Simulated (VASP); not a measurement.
# MgS (Fm-3m) in VASP: further runs

Aim: see how the results for MgS move with the level of theory and the settings. Levels: PBEsol, LDA, r2SCAN0. Tasks: relaxation of cell and atoms, single point.

All numbers are computed with VASP 6.6.1; they aren't measurements. Logs are shortened: lines on timing, memory, paths and dates and some standing lists are left out, and cuts for length are marked.

### 1 The cell of the first run

Symmetry: Fm-3m, No. 225, cubic system. Conventional cell: a = 5.230 Å, b = 5.230 Å, c = 5.230 Å, α = 90.00°, β = 90.00°, γ = 90.00°. Within 3.4 Å of Mg (site symmetry m-3m) lie 6 S at 2.61 Å. Within 3.4 Å of S (site symmetry m-3m) lie 6 Mg at 2.61 Å.

### 2 Relaxation of cell and atoms, PBEsol

INCAR reads:

```
SYSTEM = MgS
  PREC = Accurate
  ENCUT = 600
  EDIFF = 1E-7
  ISMEAR = -1
  SIGMA = 0.02
  LREAL = .FALSE.
  LASPH = .TRUE.
  NELM = 60
  ALGO = Normal
  ISIF = 3
  LWAVE = .FALSE.
  LCHARG = .FALSE.
  GGA = PS
  IBRION = 2
  NSW = 80
  EDIFFG = -0.005
```

KPOINTS reads:

```
regular mesh
0
G
  8 8 8
  0 0 0
```

POSCAR reads:

```
MgS
1.0
    0.0000000000      2.6148774647      2.6148774647
    2.6148774647      0.0000000000      2.6148774647
    2.6148774647      2.6148774647      0.0000000000
Mg S
1 1
Direct
    0.0000000000      0.0000000000      0.0000000000
    0.5000000000      0.5000000000      0.5000000000
```

Potentials or basis: VASP PAW PBE potentials, release 64 (Mg, S).

Command:

```bash
> cat potpaw_PBE.64/Mg/POTCAR potpaw_PBE.64/S/POTCAR > POTCAR
> mpirun -np 1 vasp_std > vasp.out
```

OUTCAR:

```text
SYSTEM = MgS
   PREC = Accurate
   ENCUT = 600
   EDIFF = 1E-7
   ISMEAR = -1
   LREAL = .FALSE.
   LASPH = .TRUE.
   NELM = 60
   ISIF = 3
   GGA = PS
   IBRION = 2
   NSW = 80
   EDIFFG = -0.005

 ion  position               nearest neighbor table
   1  0.000  0.000  0.000-   2 2.61   2 2.61   2 2.61   2 2.61   2 2.61   2 2.61
   2  0.500  0.500  0.500-   1 2.61   1 2.61   1 2.61   1 2.61   1 2.61   1 2.61

  LATTYP: Found a face centered cubic cell.
 ALAT       =     5.2297549294

  Lattice vectors:

 A1 = (   0.0000000000,   2.6148774647,   2.6148774647)
 A2 = (   2.6148774647,   0.0000000000,   2.6148774647)
 A3 = (   2.6148774647,   2.6148774647,   0.0000000000)

Analysis of symmetry for initial positions (statically):
=====================================================================
 Subroutine PRICEL returns:
 Original cell was already a primitive cell.

 Routine SETGRP: Setting up the symmetry group for a
 face centered cubic supercell.

 Subroutine GETGRP returns: Found 48 space group operations
 (whereof 48 operations were pure point group operations)
 out of a pool of 48 trial point group operations.

The static configuration has the point symmetry O_h .

Analysis of symmetry for dynamics (positions and initial velocities):
=====================================================================
 Subroutine PRICEL returns:
 Original cell was already a primitive cell.

 Routine SETGRP: Setting up the symmetry group for a
 face centered cubic supercell.

 Subroutine GETGRP returns: Found 48 space group operations
 (whereof 48 operations were pure point group operations)
 out of a pool of 48 trial point group operations.

The dynamic configuration has the point symmetry O_h .

 Subroutine INISYM returns: Found 48 space group operations
 (whereof 48 operations are pure point group operations),
 and found     1 'primitive' translations

----------------------------------------------------------------------------------------

                                     Primitive cell

  volume of cell :      35.7589

  direct lattice vectors                    reciprocal lattice vectors
     0.000000000  2.614877465  2.614877465    -0.191213549  0.191213549  0.191213549
     2.614877465  0.000000000  2.614877465     0.191213549 -0.191213549  0.191213549
     2.614877465  2.614877465  0.000000000     0.191213549  0.191213549 -0.191213549

  length of vectors
     3.697995175  3.697995175  3.697995175     0.331191582  0.331191582  0.331191582

  position of ions in fractional coordinates (direct lattice)
     0.000000000  0.000000000  0.000000000
     0.500000000  0.500000000  0.500000000

  ion indices of the primitive-cell ions
   primitive index   ion index
                 1           1
                 2           2

----------------------------------------------------------------------------------------

 KPOINTS: regular mesh

Automatic generation of k-mesh.
 Grid dimensions read from file:
 generate k-points for:    8    8    8

 Generating k-lattice:

  Cartesian coordinates                     Fractional coordinates (reciprocal lattice)
    -0.023901694  0.023901694  0.023901694     0.125000000  0.000000000  0.000000000
     0.023901694 -0.023901694  0.023901694     0.000000000  0.125000000  0.000000000
     0.023901694  0.023901694 -0.023901694     0.000000000  0.000000000  0.125000000

  Length of vectors
     0.041398948  0.041398948  0.041398948

  Shift w.r.t. Gamma in fractional coordinates (k-lattice)
     0.000000000  0.000000000  0.000000000

 Subroutine IBZKPT returns following result:
 ===========================================

 Found     29 irreducible k-points:

 Following reciprocal coordinates:
            Coordinates               Weight
  0.000000  0.000000  0.000000      1.000000
  0.125000  0.000000  0.000000      8.000000
  0.250000  0.000000  0.000000      8.000000
  0.375000  0.000000  0.000000      8.000000
  0.500000  0.000000  0.000000      4.000000
  0.125000  0.125000  0.000000      6.000000
[... 16 lines left out ...]
  0.500000  0.250000  0.125000     48.000000
 -0.375000  0.250000  0.125000     24.000000
 [... further k-points ...]
   k-points           NKPTS =     29   k-points in BZ     NKDIM =     29   number of bands    NBANDS=      8
   number of dos      NEDOS =    301   number of ions     NIONS =      2
   total plane-waves  NPLWV =  27000
   dimension x,y,z NGX =    30 NGY =   30 NGZ =   30
   dimension x,y,z NGXF=    60 NGYF=   60 NGZF=   60
   ions per type =               1   1
   NGX,Y,Z   is equivalent  to a cutoff of  13.49, 13.49, 13.49 a.u.
   NGXF,Y,Z  is equivalent  to a cutoff of  26.97, 26.97, 26.97 a.u.
 SYSTEM =  MgS
   PREC   = accura    normal or accurate (medium, high low for compatibility)
   ISTART =      0    job   : 0-new  1-cont  2-samecut
   ICHARG =      2    charge: 1-file 2-atom 10-const
   ISPIN  =      1    spin polarized calculation?
   LNONCOLLINEAR =      F non collinear calculations
   LSORBIT =      F    spin-orbit coupling
   LASPH  =      T    aspherical Exc in radial PAW
   ENCUT  =  600.0 eV  44.10 Ry    6.64 a.u.   7.39  7.39  7.39*2*pi/ulx,y,z
   NELM   =     60;   NELMIN=  2; NELMDL= -5     # of ELM steps
   EDIFF  = 0.1E-06   stopping-criterion for ELM
   LREAL  =      F    real-space projection
   EDIFFG = -.5E-02   stopping-criterion for IOM
   NSW    =     80    number of steps for IOM
   IBRION =      2    ionic relax: 0-MD 1-quasi-New 2-CG
   NFREE  =      1    steps in history (QN), initial steepest desc. (CG)
   ISIF   =      3    stress and relaxation
   ISYM   =      2    0-nonsym 1-usesym 2-fastsym
   POTIM  = 0.5000    time-step for ionic-motion
   TEBEG  =    0.0;   TEEND  =   0.0 temperature during run
   PSTRESS=    0.0 pullay stress
   NELECT =       8.0000    total number of electrons
   NUPDOWN=      -1.0000    fix difference up-down
   EMIN   =  10.00;   EMAX   =-10.00  energy-range for DOS
   EFERMI =   0.00;   METHOD = LEGACY
   ISMEAR =    -1;   SIGMA  =   0.02  broadening in eV -4-tet -1-fermi 0-gaus
   EFERMI_NEDOS =   21; number of points for ismear=-14 and -15
   IALGO  =     38    algorithm
   IMIX   =      4    mixing-type and parameters
     AMIX     =   0.40;   BMIX     =  1.00
     AMIX_MAG =   1.60;   BMIX_MAG =  1.00
  volume/ion in A,a.u.               =      17.88       120.66
  Fermi-wavevector in a.u.,A,eV,Ry     =   0.993826  1.878058 13.438327  0.987689
  Thomas-Fermi vector in A             =   2.125734
   LORBIT       =      0    0 simple, 1 ext, 2 COOP (PROOUT), +10 PAW based schemes
   GGA     = PS    functional components
   LHFCALC =     F    Hartree Fock is set to
   AEXX    =    0.0000 exact exchange contribution
   IVDW    =     0    specifies the selected vdW correction
   LEPSILON=     F    determine dielectric tensor
   LRPA    =     F    only Hartree local field effects (RPA)
 conjugate gradient relaxation of ions
 non-spin polarized calculation
  energy-cutoff  :      600.00
  volume of cell :       35.76
 maximum number of plane-waves:      1243
 NGX is ok and might be reduce to    30
   NGX = 15   NGY = 15   NGZ = 15

--------------------------------------- Ionic step        1  -------------------------------------------

 number of electron       7.9999999 magnetization

 Free energy of the ion-electron system (eV)
  ---------------------------------------------------
  ext. energy  EPLUGINS =         0.00000000
  ---------------------------------------------------
  free energy    TOTEN  =        -9.06820177 eV

  energy without entropy =       -9.06820177  energy(sigma->0) =       -9.06820177

------------------------ aborting loop because EDIFF is reached ----------------------------------------

  FORCE on cell =-STRESS in cart. coord.  units (eV):
  Direction    XX          YY          ZZ          XY          YZ          ZX
  --------------------------------------------------------------------------------------
  -------------------------------------------------------------------------------------
  Total       -0.4924929     -0.4924929     -0.4924929      0.0000000      0.0000000      0.0000000
  in kB      -22.0661475    -22.0661475    -22.0661475      0.0000000      0.0000000      0.0000000
  external PRESSURE =     -22.0661475 kB  Pullay stress =       0.0000000 kB
[... 57 lines left out ...]
  energy  without entropy=       -9.0752690809  energy(sigma->0) =       -9.07526908

--------------------------------------- Ionic step        3  -------------------------------------------

 number of electron       8.0000000 magnetization

 Free energy of the ion-electron system (eV)
  ---------------------------------------------------
  ext. energy  EPLUGINS =         0.00000000
  ---------------------------------------------------
  free energy    TOTEN  =        -9.07559528 eV

  energy without entropy =       -9.07559528  energy(sigma->0) =       -9.07559528

 E-fermi :   4.2303     XC(G=0):  -9.8967

 val. band max:        3.8056021215   @ k =   0.0000   0.0000   0.0000
 cond. band min:       6.5397524798   @ k =   0.5000   0.5000   0.0000
 fundamental gap:      2.7341503583
 Fermi energy:         4.2302863930

 k-point     1 :       0.0000    0.0000    0.0000
  band No.  band energies     occupation
      1      -8.9614      2.00000
      2       3.8056      2.00000
      3       3.8056      2.00000
      4       3.8056      2.00000
      5       7.5130      0.00000
      6      11.6502      0.00000
      7      11.6502      0.00000
      8      11.6502      0.00000
[... 243 lines left out ...]
 k-point    24 :      -0.3750    0.2500    0.1250
  band No.  band energies     occupation
      1      -7.3926      2.00000
      2      -0.6319      2.00000
      3       1.5842      2.00000
      4       2.6094      2.00000
      5       9.3430      0.00000
      6       9.8252      0.00000
      7      12.1978      0.00000
      8      13.2069      0.00000

 [... further k-points ...]
[... 5 lines left out ...]
  --------------------------------------------------------------------------------------
  -------------------------------------------------------------------------------------
  Total        0.0005444      0.0005444      0.0005444      0.0000000      0.0000000     -0.0000000
  in kB        0.0251266      0.0251266      0.0251266      0.0000000      0.0000000     -0.0000000
  external PRESSURE =       0.0251266 kB  Pullay stress =       0.0000000 kB
[... 17 lines left out ...]
  FREE ENERGIE OF THE ION-ELECTRON SYSTEM (eV)
  ---------------------------------------------------
  free  energy   TOTEN  =        -9.0755952834 eV

  energy  without entropy=       -9.0755952834  energy(sigma->0) =       -9.07559528

 reached required accuracy - stopping structural energy minimisation
```

Wall time 12 s (1 thread of Intel Xeon 6975P-C (Granite Rapids), shared host); peak memory 0.18 GiB.

Results:

| Quantity | Value |
| --- | --- |
| Free energy | -9.0756 eV |
| Relaxed volume | 17.36 Å³/atom |
| Relaxed cell | a = 3.662 Å, b = 3.662 Å, c = 3.662 Å, α = 60.00°, β = 60.00°, γ = 60.00° |
| Space group after relaxing (to 0.05 Å) | Fm-3m (No. 225) |
| Energy gained by relaxing | 3.7 meV/atom |
| Ionic steps | 3 |
| Pressure after relaxing | 0.0 GPa |
| Band gap on the k mesh | 2.73 eV, indirect (least direct gap 3.71 eV) |

Step by step:
```csv
step,energy change (eV),largest force (eV/Å),pressure (GPa),volume (Å³)
1,0.0000,0.0000,-2.21,35.76
2,-0.0071,0.0000,0.50,34.50
3,-0.0074,0.0000,0.00,34.71
```

Final structure:
```
Mg S
1.0
     0.00000    2.58911    2.58911
     2.58911    0.00000    2.58911
     2.58911    2.58911    0.00000
Mg S
1 1
Cartesian
  0.0000 0.0000 0.0000
  2.5891 2.5891 2.5891
```

Levels at points of the mesh, in eV from the valence-band top:
```
           k point  band 1  band 2  band 3  band 4  band 5  band 6  band 7  band 8
(0.00, 0.00, 0.00)  -12.77    0.00    0.00    0.00    3.71    7.84    7.84    7.84
(0.50, 0.00, 0.00)  -11.40   -4.97   -0.62   -0.62    4.42    6.84    6.84   10.22
(0.50, 0.50, 0.00)  -11.01   -4.34   -1.74   -1.74    2.73    4.20   12.01   12.86
```

Caveat: the PAW data sets were made with another functional, which shifts forces and pressure a little.

(Continued in part 2 of 2.)
